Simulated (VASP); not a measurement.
# Mg2ZnO3 (P-3m1) in VASP: further runs

Runs on Mg2ZnO3. Level: LDA. Tasks: single point.

Everything below comes from runs of VASP 6.6.1. Logs are shortened: lines on timing, memory, paths and dates and some standing lists are left out, and cuts for length are marked.

## 1. The cell of the first run

Symmetry: P-3m1, No. 164, trigonal system. Conventional cell: a = 3.033 Å, b = 3.033 Å, c = 7.403 Å, α = 90.00°, β = 90.00°, γ = 120.00°. Mg (site symmetry 3m) has 6 O at 2.12 to 2.14 Å within 2.8 Å. Zn (site symmetry -3m) has 6 O at 2.17 Å within 2.9 Å. Within 2.8 Å of O (site symmetry 3m) lie 3 Mg at 2.12 Å and 3 Zn at 2.17 Å. Within 2.8 Å of O (site symmetry -3m) lie 6 Mg at 2.14 Å.

## 2. Single point, LDA

INCAR reads:

```
ALGO     = Normal         # electronic algorithm
EDIFF    = 1E-6           # SCF threshold, eV
ENCUT    = 520            # plane-wave cutoff, eV
ISIF     = 2              # what is computed and relaxed
ISMEAR   = 0              # smearing method
LASPH    = True           # aspherical terms in the spheres
LCHARG   = False          # write CHGCAR
LREAL    = False          # projectors in reciprocal space
LWAVE    = False          # write WAVECAR
NBANDS   = 26             # bands
NELM     = 100            # most SCF steps
PREC     = Accurate       # precision mode
SIGMA    = 0.05           # smearing width, eV
```

KPOINTS reads:

```
k-points
0
Gamma
  9 9 4
```

POSCAR reads:

```
Mg2ZnO3
1.0
    3.0329985910      0.0000000000      0.0000000000
   -1.5164992955      2.6266538294      0.0000000000
    0.0000000000      0.0000000000      7.4033160000
Mg Zn O
2 1 3
Direct
    0.3333333300      0.6666666700      0.6658000000
    0.6666666700      0.3333333300      0.3342000000
    0.0000000000      0.0000000000      0.0000000000
    0.3333333300      0.6666666700      0.1726190000
    0.6666666700      0.3333333300      0.8273810000
    0.0000000000      0.0000000000      0.5000000000
```

Potentials or basis: VASP PAW LDA potentials, release 64 (Mg, Zn, O).

Command:

```bash
cat potpaw_LDA.64/Mg/POTCAR potpaw_LDA.64/Zn/POTCAR potpaw_LDA.64/O/POTCAR > POTCAR
mpirun -np 1 vasp_std > vasp.out
```

OUTCAR:

```text
EDIFF = 1E-6
   ENCUT = 520
   ISIF = 2
   ISMEAR = 0
   LASPH = True
   LREAL = False
   NELM = 100
   PREC = Accurate

 ion  position               nearest neighbor table
   1  0.333  0.667  0.666-   5 2.12   5 2.12   5 2.12   6 2.14   6 2.14   6 2.14   2 3.02   2 3.02
                             2 3.02   3 3.03   3 3.03   3 3.03
   2  0.667  0.333  0.334-   4 2.12   4 2.12   4 2.12   6 2.14   6 2.14   6 2.14   1 3.02   1 3.02
                             1 3.02   3 3.03   3 3.03   3 3.03
   3  0.000  0.000  0.000-   4 2.17   5 2.17   4 2.17   5 2.17   5 2.17   4 2.17   1 3.03   2 3.03
                             1 3.03   2 3.03   1 3.03   2 3.03
   4  0.333  0.667  0.173-   2 2.12   2 2.12   2 2.12   3 2.17   3 2.17   3 2.17
   5  0.667  0.333  0.827-   1 2.12   1 2.12   1 2.12   3 2.17   3 2.17   3 2.17
   6  0.000  0.000  0.500-   1 2.14   2 2.14   1 2.14   2 2.14   2 2.14   1 2.14

  LATTYP: Found a hexagonal cell.
 ALAT       =     3.0329985910
 C/A-ratio  =     2.4409229935

  Lattice vectors:

 A1 = (   3.0329985910,   0.0000000000,   0.0000000000)
 A2 = (  -1.5164992955,   2.6266538294,   0.0000000000)
 A3 = (   0.0000000000,   0.0000000000,   7.4033160000)

Analysis of symmetry for initial positions (statically):
=====================================================================
 Subroutine PRICEL returns:
 Original cell was already a primitive cell.

 Routine SETGRP: Setting up the symmetry group for a
 hexagonal supercell.

 Subroutine GETGRP returns: Found 12 space group operations
 (whereof 12 operations were pure point group operations)
 out of a pool of 24 trial point group operations.

The static configuration has the point symmetry D_3d.

Analysis of symmetry for dynamics (positions and initial velocities):
=====================================================================
 Subroutine PRICEL returns:
 Original cell was already a primitive cell.

 Routine SETGRP: Setting up the symmetry group for a
 hexagonal supercell.

 Subroutine GETGRP returns: Found 12 space group operations
 (whereof 12 operations were pure point group operations)
 out of a pool of 24 trial point group operations.

The dynamic configuration has the point symmetry D_3d.

 Subroutine INISYM returns: Found 12 space group operations
 (whereof 12 operations are pure point group operations),
[... 98 lines left out ...]
   ISPIN  =      1    spin polarized calculation?
   LNONCOLLINEAR =      F non collinear calculations
   LSORBIT =      F    spin-orbit coupling
   LASPH  =      T    aspherical Exc in radial PAW
   ENCUT  =  520.0 eV  38.22 Ry    6.18 a.u.   5.64  5.64 13.77*2*pi/ulx,y,z
   NELM   =    100;   NELMIN=  2; NELMDL= -5     # of ELM steps
   EDIFF  = 0.1E-05   stopping-criterion for ELM
   LREAL  =      F    real-space projection
   EDIFFG = 0.1E-04   stopping-criterion for IOM
   NSW    =      0    number of steps for IOM
   IBRION =     -1    ionic relax: 0-MD 1-quasi-New 2-CG
   NFREE  =      0    steps in history (QN), initial steepest desc. (CG)
   ISIF   =      2    stress and relaxation
   ISYM   =      2    0-nonsym 1-usesym 2-fastsym
   POTIM  = 0.5000    time-step for ionic-motion
   TEBEG  =    0.0;   TEEND  =   0.0 temperature during run
   PSTRESS=    0.0 pullay stress
   NELECT =      34.0000    total number of electrons
   NUPDOWN=      -1.0000    fix difference up-down
   EMIN   =  10.00;   EMAX   =-10.00  energy-range for DOS
   EFERMI =   0.00;   METHOD = LEGACY
   ISMEAR =     0;   SIGMA  =   0.05  broadening in eV -4-tet -1-fermi 0-gaus
   EFERMI_NEDOS =   21; number of points for ismear=-14 and -15
   IALGO  =     38    algorithm
   IMIX   =      4    mixing-type and parameters
     AMIX     =   0.40;   BMIX     =  1.00
     AMIX_MAG =   1.60;   BMIX_MAG =  1.00
  volume/ion in A,a.u.               =       9.83        66.34
  Fermi-wavevector in a.u.,A,eV,Ry     =   1.362492  2.574737 25.257651  1.856385
  Thomas-Fermi vector in A             =   2.488977
   LORBIT       =      0    0 simple, 1 ext, 2 COOP (PROOUT), +10 PAW based schemes
   GGA     = CA    functional components
   LHFCALC =     F    Hartree Fock is set to
   AEXX    =    0.0000 exact exchange contribution
   IVDW    =     0    specifies the selected vdW correction
   LEPSILON=     F    determine dielectric tensor
   LRPA    =     F    only Hartree local field effects (RPA)
 non-spin polarized calculation
 Gauss-broadening in eV      SIGMA  =   0.05
  energy-cutoff  :      520.00
  volume of cell :       58.98
 maximum number of plane-waves:      1612
 NGX is ok and might be reduce to    24
   NGX = 11   NGY = 11   NGZ = 27

 number of electron      34.0000021 magnetization

 Free energy of the ion-electron system (eV)
  ---------------------------------------------------
  ext. energy  EPLUGINS =         0.00000000
  ---------------------------------------------------
  free energy    TOTEN  =       -37.15951565 eV

  energy without entropy =      -37.15951565  energy(sigma->0) =      -37.15951565

 E-fermi :   2.7433     XC(G=0): -11.8265

 val. band max:        2.4878170632   @ k =   0.0000   0.0000   0.5000
 cond. band min:       5.3137944903   @ k =   0.0000   0.0000   0.0000
 fundamental gap:      2.8259774272
 Fermi energy:         2.7432904419

 k-point     1 :       0.0000    0.0000    0.0000
  band No.  band energies     occupation
      1     -14.8065      2.00000
      2     -13.9560      2.00000
      3     -13.7306      2.00000
      4      -3.0845      2.00000
      5      -2.3132      2.00000
      6      -2.3132      2.00000
[... 685 lines left out ...]
     25      15.2376      0.00000
     26      16.5160      0.00000

 [... further k-points ...]
[... 5 lines left out ...]
  --------------------------------------------------------------------------------------
  -------------------------------------------------------------------------------------
  Total       -4.7120532     -4.7120532     -4.7782477      0.0000000     -0.0000000     -0.0000000
  in kB     -128.0027888   -128.0027888   -129.8009592      0.0000000     -0.0000000     -0.0000000
  external PRESSURE =    -128.6021789 kB  Pullay stress =       0.0000000 kB

 VOLUME and BASIS-vectors are now :
 -----------------------------------------------------------------------------
  energy-cutoff  :      520.00
  volume of cell :       58.98
      direct lattice vectors                 reciprocal lattice vectors
     3.032998591  0.000000000  0.000000000     0.329706714  0.190356260  0.000000000
    -1.516499296  2.626653829  0.000000000     0.000000000  0.380712521  0.000000000
     0.000000000  0.000000000  7.403316000     0.000000000  0.000000000  0.135074607

 POSITION                                       TOTAL-FORCE (eV/Angst)
 -----------------------------------------------------------------------------------
     -0.00000      1.75110      4.92913         0.000000      0.000000      0.026115
      1.51650      0.87555      2.47419         0.000000     -0.000000     -0.026115
      0.00000      0.00000      0.00000         0.000000      0.000000      0.000000
     -0.00000      1.75110      1.27795         0.000000      0.000000     -0.141334
      1.51650      0.87555      6.12536        -0.000000     -0.000000      0.141334
      0.00000      0.00000      3.70166         0.000000      0.000000      0.000000
 -----------------------------------------------------------------------------------
    total drift:                                0.000000     -0.000000      0.000000

  FREE ENERGIE OF THE ION-ELECTRON SYSTEM (eV)
  ---------------------------------------------------
  free  energy   TOTEN  =       -37.1595156506 eV

  energy  without entropy=      -37.1595156506  energy(sigma->0) =      -37.15951565
```

OSZICAR:

```text
N       E                     dE             d eps       ncg     rms          rms(c)
DAV:   1     0.260873388328E+03    0.26087E+03   -0.16737E+04  2252   0.152E+03
DAV:   2    -0.132296544442E+02   -0.27410E+03   -0.25210E+03  2380   0.354E+02
DAV:   3    -0.414958411158E+02   -0.28266E+02   -0.27910E+02  2734   0.118E+02
DAV:   4    -0.419957260213E+02   -0.49988E+00   -0.49889E+00  2586   0.159E+01
DAV:   5    -0.419989575770E+02   -0.32316E-02   -0.32312E-02  2632   0.140E+00    0.132E+01
DAV:   6    -0.372371815480E+02    0.47618E+01   -0.12806E+01  3324   0.627E+01    0.693E+00
DAV:   7    -0.372575503648E+02   -0.20369E-01   -0.19557E+00  2372   0.121E+01    0.427E+00
DAV:   8    -0.371873317120E+02    0.70219E-01   -0.44557E-01  2678   0.579E+00    0.114E+00
DAV:   9    -0.371597722898E+02    0.27559E-01   -0.58577E-02  3314   0.336E+00    0.323E-01
DAV:  10    -0.371596058637E+02    0.16643E-03   -0.20331E-02  2336   0.943E-01    0.878E-02
DAV:  11    -0.371595261093E+02    0.79754E-04   -0.37049E-04  3090   0.255E-01    0.327E-02
DAV:  12    -0.371595203129E+02    0.57964E-05   -0.10465E-04  3084   0.222E-01    0.165E-02
DAV:  13    -0.371595158320E+02    0.44809E-05   -0.18882E-05  3074   0.722E-02    0.422E-03
DAV:  14    -0.371595156506E+02    0.18148E-06   -0.27933E-06  2598   0.168E-02
   1 F= -.37159516E+02 E0= -.37159516E+02  d E =-.799960E-15
```

stdout:

```text
POSCAR found type information on POSCAR MgZnO
 POSCAR found :  3 types and       6 ions
 scaLAPACK will be used
 LDA part: xc-table for (Slater(with rela. corr.)+CA(PZ))
 , standard interpolation
 POSCAR, INCAR and KPOINTS ok, starting setup
 FFT: planning ... GRIDC
 FFT: planning ... GRID_SOFT
 FFT: planning ... GRID
 WAVECAR not read
 entering main loop
```

Run time: 22 s. Hardware: 1 thread of Intel Xeon 6975P-C (Granite Rapids), shared host; peak memory 0.19 GiB.

Results:

| Item | Value |
| --- | --- |
| Free energy | -37.1595 eV |
| Pressure | -12.9 GPa |
| Largest force | 0.141 eV/Å |
| Band gap on the k mesh | 2.83 eV, indirect (least direct gap 2.92 eV) |

Forces in eV/Å, atoms in the order of the input:
```
Mg   0.000  0.000  0.026
Mg   0.000  0.000 -0.026
Zn   0.000  0.000  0.000
O    0.000  0.000 -0.141
O    0.000  0.000  0.141
O    0.000  0.000  0.000
```

## 3. Single point, LDA

INCAR reads:

```
SYSTEM = Mg2ZnO3
  ALGO = Normal
  EDIFF = 1E-6
  ENCUT = 520
  ISIF = 2
  ISMEAR = 0
  LASPH = .TRUE.
  LCHARG = .FALSE.
  LREAL = .FALSE.
  LWAVE = .FALSE.
  NBANDS = 26
  NELECT = 34.1
  NELM = 80
  PREC = Accurate
  SIGMA = 0.05
```

KPOINTS reads:

```
k-points
0
G
  9 9 4
  0 0 0
```

POSCAR is that of step 2.

Potentials or basis: VASP PAW LDA potentials, release 64 (Mg, Zn, O).

Command:

```bash
cat potpaw_LDA.64/Mg/POTCAR potpaw_LDA.64/Zn/POTCAR potpaw_LDA.64/O/POTCAR > POTCAR
mpirun -np 1 vasp_std > vasp.out
```

Wall time 22 s (1 thread of Intel Xeon 6975P-C (Granite Rapids), shared host); peak memory 0.19 GiB.

The run converged. Its results:

* Free energy: -36.5483 eV
* Largest force: 0.137 eV/Å

Forces on the atoms (eV/Å):
```
Mg   0.000  0.000  0.137
Mg   0.000  0.000 -0.137
Zn   0.000  0.000  0.000
O    0.000  0.000  0.058
O    0.000  0.000 -0.058
O    0.000  0.000  0.000
```

Levels at points of the mesh, in eV from the Fermi level:
```
           k point  band 15  band 16  band 17  band 18  band 19  band 20
(0.00, 0.00, 0.00)    -4.36    -3.96    -3.96    -1.08     2.30     2.51
(0.00, 0.00, 0.50)    -4.60    -3.88    -3.88     0.04     1.17     2.78
```

Caveat: the cell carries a net charge on a neutralising background, which shifts energy and pressure; the cell is charged against a uniform background, so pressure and absolute levels hang on convention.

## 4. Single point, LDA

INCAR reads:

```
ALGO     = Normal         # electronic algorithm
EDIFF    = 1E-6           # SCF threshold, eV
ENCUT    = 600            # plane-wave cutoff, eV
GGA_COMPAT= False        
ISIF     = 2              # what is computed and relaxed
ISMEAR   = 0              # smearing method
LASPH    = True           # aspherical terms in the spheres
LCHARG   = False          # write CHGCAR
LREAL    = False          # projectors in reciprocal space
LWAVE    = False          # write WAVECAR
NBANDS   = 34             # bands
NELM     = 120            # most SCF steps
PREC     = Accurate       # precision mode
SIGMA    = 0.05           # smearing width, eV
```

KPOINTS reads:

```
k-points
0
Gamma
  9 9 4
```

POSCAR is that of step 3.

Potentials or basis: VASP PAW LDA potentials, release 64 (Mg_sv, Zn, O).

Command:

```bash
cat potpaw_LDA.64/Mg_sv/POTCAR potpaw_LDA.64/Zn/POTCAR potpaw_LDA.64/O/POTCAR > POTCAR
mpirun -np 1 vasp_std > vasp.out
```

OUTCAR:

```text
EDIFF = 1E-6
   ENCUT = 600
   ISIF = 2
   ISMEAR = 0
   LASPH = True
   LREAL = False
   NELM = 120
   PREC = Accurate

 ion  position               nearest neighbor table
   1  0.333  0.667  0.666-   5 2.12   5 2.12   5 2.12
   2  0.667  0.333  0.334-   4 2.12   4 2.12   4 2.12
   3  0.000  0.000  0.000-   4 2.17   5 2.17   4 2.17   5 2.17   5 2.17   4 2.17
   4  0.333  0.667  0.173-   2 2.12   2 2.12   2 2.12   3 2.17   3 2.17   3 2.17
   5  0.667  0.333  0.827-   1 2.12   1 2.12   1 2.12   3 2.17   3 2.17   3 2.17
   6  0.000  0.000  0.500-

  LATTYP: Found a hexagonal cell.
 ALAT       =     3.0329985910
 C/A-ratio  =     2.4409229935

  Lattice vectors:

 A1 = (   3.0329985910,   0.0000000000,   0.0000000000)
 A2 = (  -1.5164992955,   2.6266538294,   0.0000000000)
 A3 = (   0.0000000000,   0.0000000000,   7.4033160000)

Analysis of symmetry for initial positions (statically):
=====================================================================
 Subroutine PRICEL returns:
 Original cell was already a primitive cell.

[... 172 lines left out ...]
  ---------------------------------------------------
  free energy    TOTEN  =       -36.73029507 eV

  energy without entropy =      -36.73029507  energy(sigma->0) =      -36.73029507

 E-fermi :   2.6270     XC(G=0): -12.0428

 val. band max:        2.3024858564   @ k =   0.0000   0.0000   0.5000
 cond. band min:       5.1411243557   @ k =   0.0000   0.0000   0.0000
 fundamental gap:      2.8386384992
 Fermi energy:         2.6270046207

 k-point     1 :       0.0000    0.0000    0.0000
  band No.  band energies     occupation
      1     -69.4807      2.00000
      2     -69.4767      2.00000
      3     -37.0141      2.00000
      4     -36.9758      2.00000
      5     -36.9607      2.00000
      6     -36.9607      2.00000
[... 877 lines left out ...]
     33      15.0835      0.00000
     34      16.3658      0.00000

 [... further k-points ...]
[... 5 lines left out ...]
  --------------------------------------------------------------------------------------
  -------------------------------------------------------------------------------------
  Total       -4.2027296     -4.2027296     -4.2703335      0.0000000     -0.0000000      0.0000000
  in kB     -114.1670282   -114.1670282   -116.0034871      0.0000000     -0.0000000      0.0000000
  external PRESSURE =    -114.7791812 kB  Pullay stress =       0.0000000 kB

 VOLUME and BASIS-vectors are now :
 -----------------------------------------------------------------------------
  energy-cutoff  :      600.00
  volume of cell :       58.98
      direct lattice vectors                 reciprocal lattice vectors
     3.032998591  0.000000000  0.000000000     0.329706714  0.190356260  0.000000000
    -1.516499296  2.626653829  0.000000000     0.000000000  0.380712521  0.000000000
     0.000000000  0.000000000  7.403316000     0.000000000  0.000000000  0.135074607

 POSITION                                       TOTAL-FORCE (eV/Angst)
 -----------------------------------------------------------------------------------
     -0.00000      1.75110      4.92913         0.000000      0.000000      0.009646
      1.51650      0.87555      2.47419         0.000000     -0.000000     -0.009646
      0.00000      0.00000      0.00000        -0.000000      0.000000      0.000000
     -0.00000      1.75110      1.27795         0.000000     -0.000000     -0.212530
      1.51650      0.87555      6.12536        -0.000000      0.000000      0.212530
      0.00000      0.00000      3.70166        -0.000000      0.000000      0.000000
 -----------------------------------------------------------------------------------
    total drift:                                0.000000     -0.000000      0.000000

  FREE ENERGIE OF THE ION-ELECTRON SYSTEM (eV)
  ---------------------------------------------------
  free  energy   TOTEN  =       -36.7302950739 eV

  energy  without entropy=      -36.7302950739  energy(sigma->0) =      -36.73029507
```

OSZICAR:

```text
N       E                     dE             d eps       ncg     rms          rms(c)
DAV:   1     0.620092206047E+03    0.62009E+03   -0.31972E+04  3100   0.217E+03
DAV:   2     0.298432189394E+02   -0.59025E+03   -0.56255E+03  3070   0.581E+02
DAV:   3    -0.363141791975E+02   -0.66157E+02   -0.65310E+02  4274   0.174E+02
DAV:   4    -0.412633230371E+02   -0.49491E+01   -0.48940E+01  3884   0.385E+01
DAV:   5    -0.416197449159E+02   -0.35642E+00   -0.35623E+00  3800   0.686E+00    0.147E+01
DAV:   6    -0.368034161158E+02    0.48163E+01   -0.12802E+01  4080   0.505E+01    0.737E+00
DAV:   7    -0.368309137475E+02   -0.27498E-01   -0.21480E+00  3478   0.105E+01    0.443E+00
DAV:   8    -0.367596601767E+02    0.71254E-01   -0.46479E-01  3638   0.481E+00    0.119E+00
DAV:   9    -0.367303879809E+02    0.29272E-01   -0.61444E-02  3960   0.277E+00    0.308E-01
DAV:  10    -0.367303430736E+02    0.44907E-04   -0.19732E-02  3630   0.772E-01    0.916E-02
DAV:  11    -0.367302946909E+02    0.48383E-04   -0.58160E-04  3892   0.219E-01    0.339E-02
DAV:  12    -0.367303027821E+02   -0.80912E-05   -0.11009E-04  3958   0.178E-01    0.242E-02
DAV:  13    -0.367302951320E+02    0.76501E-05   -0.26929E-05  3574   0.727E-02    0.429E-03
DAV:  14    -0.367302950739E+02    0.58060E-07   -0.39940E-06  3250   0.146E-02
   1 F= -.36730295E+02 E0= -.36730295E+02  d E =-.883588E-22
```

Wall time 40 s (1 thread of Intel Xeon 6975P-C (Granite Rapids), shared host); peak memory 0.22 GiB.

Results:

| Property | Result |
| --- | --- |
| Free energy | -36.7303 eV |
| Pressure | -11.5 GPa |
| Largest force | 0.213 eV/Å |
| Band gap on the k mesh | 2.84 eV, indirect (least direct gap 2.93 eV) |

Forces in eV/Å, atoms in the order of the input:
```
Mg   0.000  0.000  0.010
Mg   0.000  0.000 -0.010
Zn   0.000  0.000  0.000
O    0.000  0.000 -0.213
O    0.000  0.000  0.213
O    0.000  0.000  0.000
```

Levels at points of the mesh, in eV from the valence-band top:
| k point | band 21 | band 22 | band 23 | band 24 | band 25 | band 26 | band 27 | band 28 | band 29 | band 30 |
| --- | --- | --- | --- | --- | --- | --- | --- | --- | --- | --- |
| (0.00, 0.00, 0.00) | -0.45 | -0.42 | -0.42 | -0.09 | -0.09 | 2.84 | 6.22 | 6.50 | 11.05 | 11.62 |
| (0.00, 0.00, 0.50) | -0.74 | -0.70 | -0.70 | 0.00 | 0.00 | 3.93 | 5.14 | 6.74 | 11.20 | 12.77 |

Caveat: the cutoff is under 1.25 times the usual one of these potentials, so pressure, stress and relaxed cells hold a basis-set (Pulay) error. A k mesh can miss the band edges.

A second look at the settings:

There is a fault in the input of one of the VASP runs behind these results (Mg2ZnO3, LDA, 9×9×4 mesh, Mg_sv). ENCUT = 600 eV leaves little margin over the default cutoff (ENMAX) of the Mg_sv potential. An incomplete basis shows most in the stress, where it acts as a false pressure (Pulay stress), and so also in a relaxed cell. The usual choice for stresses is about 1.3 times the largest ENMAX.

The run was repeated with this line in the INCAR, and nothing else changed:

```
ENCUT = 650
```

|  | first run | second run |
| --- | --- | --- |
| pressure (GPa) | -11.48 | -11.73 |
| gap on the k mesh (eV) | 2.84 | 2.84 |
| largest force on an atom (eV/Å) | 0.213 | 0.210 |

With the change the pressure falls by 0.25 GPa. As far as this setting goes, the second run's values are the better ones. The other settings and the input cell are as before, and weren't tested.

Both runs used VASP 6.6.1, the later one in a build with local bug fixes that don't change this comparison. The second took 67 s on one core of an Intel Xeon 6975P-C, on a shared host.
